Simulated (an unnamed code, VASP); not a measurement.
**BP: VASP beside the unnamed code**

Wanted: the spread between two codes on one cell, functional and k mesh. The cell is taken from a series of runs on this material, whose earlier steps may have relaxed, scaled, displaced or heated it; both programs get it as it stands.

Main program and level: unnamed code; plane waves, with VASP 6.6.1 beside it; LDA.

### Step 1. Starting point

The cell holds 2 atoms: 1 B and 1 P. Cell: a = 3.179 Å, b = 3.132 Å, c = 23.800 Å, α = 90.0°, β = 90.0°, γ = 120.5°. Vacuum lies along c.

Coordinates:

```cif
data_structure
_symmetry_space_group_name_H-M 'P 1'
_symmetry_Int_Tables_number 1
_cell_length_a 3.1791
_cell_length_b 3.1315
_cell_length_c 23.8000
_cell_angle_alpha 90.000
_cell_angle_beta 90.000
_cell_angle_gamma 120.504
_cell_volume 204.14
loop_
_atom_site_label
_atom_site_type_symbol
_atom_site_fract_x
_atom_site_fract_y
_atom_site_fract_z
_atom_site_occupancy
B1 B 0.33236 0.66471 0.42017 1
P2 P 0.66764 0.33529 0.42017 1
```

### Step 2. The unnamed code: zone-centre phonons, LDA, pair 1

The unnamed code runs on its PAW soft_1 files.

Second derivatives magnify differences that forces hide, and they need a tight electronic threshold.

File input.yaml:

```yaml
crystal:
  lattice:
    - [3.1790750675, 0.0, 0.0]
    - [-1.5895375337, 2.6980965736, 0.0]
    - [0.0, 0.0, 23.8]
  atoms:
    - { symbol: B, position: [0.3323556851, 0.6647113703, 0.4201680672] }
    - { symbol: P, position: [0.6676443149, 0.3352886297, 0.4201680672] }
  periodic: [true, true, false]
kpoints:
  mp_grid: { grid: [12, 12, 1] }
hamiltonian:
  xc: lda
  pseudopotentials: { kind: paw, paw: { folder: soft_1 }, xc_functional: pbe }
scf:
  occupations: { method: fixed }
output:
  eigenvalues: true
phonons:
  method: dfpt
```

On the command line:

```sh
$ dft run input.yaml --threads 4 --pin off --max-ram 16384MiB --backend cpu --events-out ev --progress --plain --runs-dir out
```

Numbers of over 12 decimals in the logs are rounded to 6 here.

Output:

```text
Warning: crystal.symmetry: narrowed to the stabiliser of the run's FFT grids — unitary ops 4 → 2. A phonons.method: dfpt run fills in the rows of the dynamical matrix that it does not solve by its symmetry operations, which is exact only for operations that map its FFT grids onto themselves: filled in by any other, the frequencies could depend on the order in which like atoms are typed, or, by more than the grids' own error, on where the crystal sits among the grids' points. Excluded: 2 operations. The run can therefore solve more perturbations, solve them on more k-points, or both, and cost more. [rest of the remark cut]
Engine: dft, aarch64-unknown-linux-gnu
Pseudopotentials: kind: paw
Pseudopotential: B, paw, valence charge 3, recommended cutoff 420 eV (normal), soft_1/B.paw
Pseudopotential: P, paw, valence charge 5, recommended cutoff 420 eV (normal), soft_1/P.paw
Functional definition: SPW92
  exchange = slater_x
  correlation = pw_c
Crystal: 2 atoms, lattice volume = 204.143 Å³
Basis set: ecut = 420 eV, 3963 PW (Γ), exchange–correlation on 48×48×320 points (8 copies of the dense FFT grid, shifted against one another)
Bands: 8, of which v1, the nominal top of the filled ones, is band 4 counted from 1 (3 counted from 0)
Symmetry: 4 space group operations
k-points: 43 of 144 (irreducible under 2 space group operations, time reversal used)
Non-local potential: B, projectors of the file, l = 0: 2, l = 1: 2, l = 2: 1
Non-local potential: P, projectors of the file, l = 0: 2, l = 1: 2, l = 2: 1
PAW form: soft (Blöchl's): semilocal exchange-correlation on the pseudo side does not see the compensation charge
PAW frozen core: B, regenerated for the run's functional, and the local potential with it (the file was generated under x = pbe(κ = 0.804, μ = 0.219515), c = pbe(β = 0.066725))
PAW frozen core: P, regenerated for the run's functional, and the local potential with it (the file was generated under x = pbe(κ = 0.804, μ = 0.219515), c = pbe(β = 0.066725))
PAW one-centre angular grid: B, 110 points (default); XC on 64 Gauss nodes
PAW one-centre angular grid: P, 110 points (default); XC on 64 Gauss nodes
Initial density: superposition of atomic densities (neutral atoms: chi_scale 0, normalization atom)
Initial wavefunctions: pseudopotential atomic-orbital guess
Functional: x = slater, c = lda
SCF iter   1: F=—  HF=-876.658134 eV  |F-HF|=—  |Δ(HF+E_count)|=         —  Δρ=3.48e-2  dr2=3.07e0  ethr=3.10e-3  ⟨swp⟩=8.3  Hψ=3281  notcnv=0  defer=79
preconditioner: auto → none  [insulator: Δε(μ)=0.197 eV  Ē_g=12.310 eV  n_scr=12 (ndim 8)  ℏωp=7.4 eV  f_vac=0.770  ε∞_Penn≈1.4]
SCF iter   2: F=—  HF=-875.677432 eV  |F-HF|=—  |Δ(HF+E_count)|=   9.81e-1  Δρ=1.33e-2  dr2=3.37e-1  ethr=3.10e-3  ⟨swp⟩=5.0  Hψ=1337  notcnv=0  defer=84
SCF iter   3: F=—  HF=-875.577792 eV  |F-HF|=—  |Δ(HF+E_count)|=   9.96e-2  Δρ=5.00e-3  dr2=2.92e-2  ethr=3.10e-3  ⟨swp⟩=2.5  Hψ=851  notcnv=0  defer=83
SCF iter   4: F=—  HF=-875.570666 eV  |F-HF|=—  |Δ(HF+E_count)|=   7.13e-3  Δρ=2.15e-3  dr2=5.80e-3  ethr=3.65e-4  ⟨swp⟩=2.6  Hψ=584  notcnv=0  defer=85
SCF iter   5: F=—  HF=-875.569361 eV  |F-HF|=—  |Δ(HF+E_count)|=   1.30e-3  Δρ=2.92e-4  dr2=8.54e-5  ethr=7.25e-5  ⟨swp⟩=2.6  Hψ=614  notcnv=0  defer=86
SCF iter   6: F=—  HF=-875.569324 eV  |F-HF|=—  |Δ(HF+E_count)|=   3.69e-5  Δρ=9.47e-5  dr2=1.66e-5  ethr=1.07e-6  ⟨swp⟩=3.1  Hψ=705  notcnv=0  defer=86
SCF iter   7: F=—  HF=-875.569319 eV  |F-HF|=—  |Δ(HF+E_count)|=   5.94e-6  Δρ=1.18e-5  dr2=3.38e-7  ethr=2.07e-7  ⟨swp⟩=2.7  Hψ=547  notcnv=0  defer=85
SCF iter   8: F=—  HF=-875.569311 eV  |F-HF|=—  |Δ(HF+E_count)|=   7.11e-6  Δρ=7.93e-7  dr2=2.13e-9  ethr=4.23e-9  ⟨swp⟩=3.1  Hψ=644  notcnv=0  defer=84
SCF iter   9: F=—  HF=-875.569311 eV  |F-HF|=—  |Δ(HF+E_count)|=  1.18e-10  Δρ=3.90e-7  dr2=3.32e-10  ethr=2.66e-11  ⟨swp⟩=3.6  Hψ=697  notcnv=0  defer=84
SCF iter  10: F=-875.569311 eV  HF=-875.569311 eV  |F-HF|=2.27e-11  |Δ(HF+E_count)|=  7.64e-11  Δρ=1.10e-7  dr2=2.69e-11  ethr=1.25e-12  ⟨swp⟩=18.5  Hψ=4194  notcnv=0
SCF 1 converged in 10 iterations: F = -875.569311 eV  dr2 = 2.69e-11
  greatest PAW one-centre occupation: 0.768 electrons in one spin orbital (limit 2), on the P atom at site 1 (counted from 0), in its partial waves of l = 0
DFPT response loops at Γ: preconditioner auto → none (the input reference at scf.mixing.eps_inf says where Resta's filter doesn't serve); β = 0.50; Broyden in place of MSR1
SCF converged after 10 iterations
Free energy (F): -875.569311 eV
Harris-Foulkes:  -875.569311 eV  (|F-HF|=2.27e-11)
Internal energy: -875.569311 eV  (E = F + TS)
E sigma→0 (E₀):  -875.569311 eV
Fermi energy:    -5.215182 eV
--- Per-component energies (eV) ---
  E_band       = -90.964788
  E_kinetic    = 120.207172
  E_local      = -3671.350673  (includes V_loc(G=0)·N_el)
  E_nonlocal   = 42.848573
  E_hartree    = 1764.223193
  E_xc         = -104.758598
  E_vxc        = -99.602062  (∫ρ·V_xc dr)
  E_paw        = -601.664558  (= ΣΔE_a)
  E_vpaw       = -11.514252  (= ΣTr[D̂ρ^β])
  E_aug_tail   = 0.000008  (compensation charges beyond the density's cutoff)
  E_ewald      = 1574.762385
  E_core_change = 0.163186  (= ΣΔE_core)
  E_smearing   = -0.000000  (= −TS)
  E_closure    = 0.000000  (closes the sum)
  Σ components = -875.569311   (vs F -875.569311, Δ=0.00e0)
--- Band table (eV; the first three rows and the last of 43) ---
  k-point 0: bands = ["-19.1771", "-9.6711", "-6.9819", "-6.7498", "-1.5935 (-1.5935°)", "-0.5362 (-0.5362°)", "-0.3930", "-0.2509"]
  k-point 1: bands = ["-19.0646", "-9.5480", "-7.2715", "-7.2081", "-1.4664 (-1.4665°)", "-0.6651 (-0.6651°)", "-0.1110", "-0.0720"]
  k-point 2: bands = ["-18.7295", "-9.1813", "-8.5376", "-7.7260", "-1.2998 (-1.2998°)", "-0.9455 (-0.9456°)", "0.3059", "1.0089"]
  k-point 42: bands = ["-16.5326", "-12.4003", "-10.8145", "-6.6872", "-2.9443", "1.1629", "1.8427", "1.9596"]
  ° read free of the cell's end (the report's vacuum.weakly_bound_levels)
--- Phonons (Γ-DFPT): 6 representative perturbations + reference, on 43 of 144 k-points (Σ response iterations 24) ---
  ASR residual: 2.066e-4 → 0.000e0 eV/Å²; symmetrization residual: 1.129e-6 eV/Å²
  The last average, over the group as it would stand without the narrowing to the FFT grids, took up to 2.215e-7 eV/Å² of the zone centre's force constants
  ASR residual per site (eV/Å²): 2.07e-4 1.30e-4
  Γ frequencies (cm⁻¹): 0.00 0.00 0.00 305.59 1013.33 1022.58
  non-analytic LO–TO correction: not included (Born effective charges unavailable; polar crystals: no LO–TO splitting at Γ)
```

It took 11 s on 4 threads of Arm Neoverse V1, shared host; peak memory 0.55 GiB.

Reading the cycles: dr2 is the Hartree energy of the density residual (eV), the measure of convergence; HF is the Harris–Foulkes estimate of the energy, which meets the free energy F at convergence.

(Continued in part 2 of 3.)

[Lines on the potential files, build, host, timing and source positions are cut from VASP's logs without a mark.]

[Logs are printed without paths, hosts, clocks, repeated set-up lines and the standing remarks that a program may print on its own settings, such as how far it seeks lower states.]

[Hosts, paths, dates, database ids (printed as entryN), source tags and the programs' standing remarks are cut or masked in the printed files.]

[VASP runs that did not converge can be left out without a line of their own.]
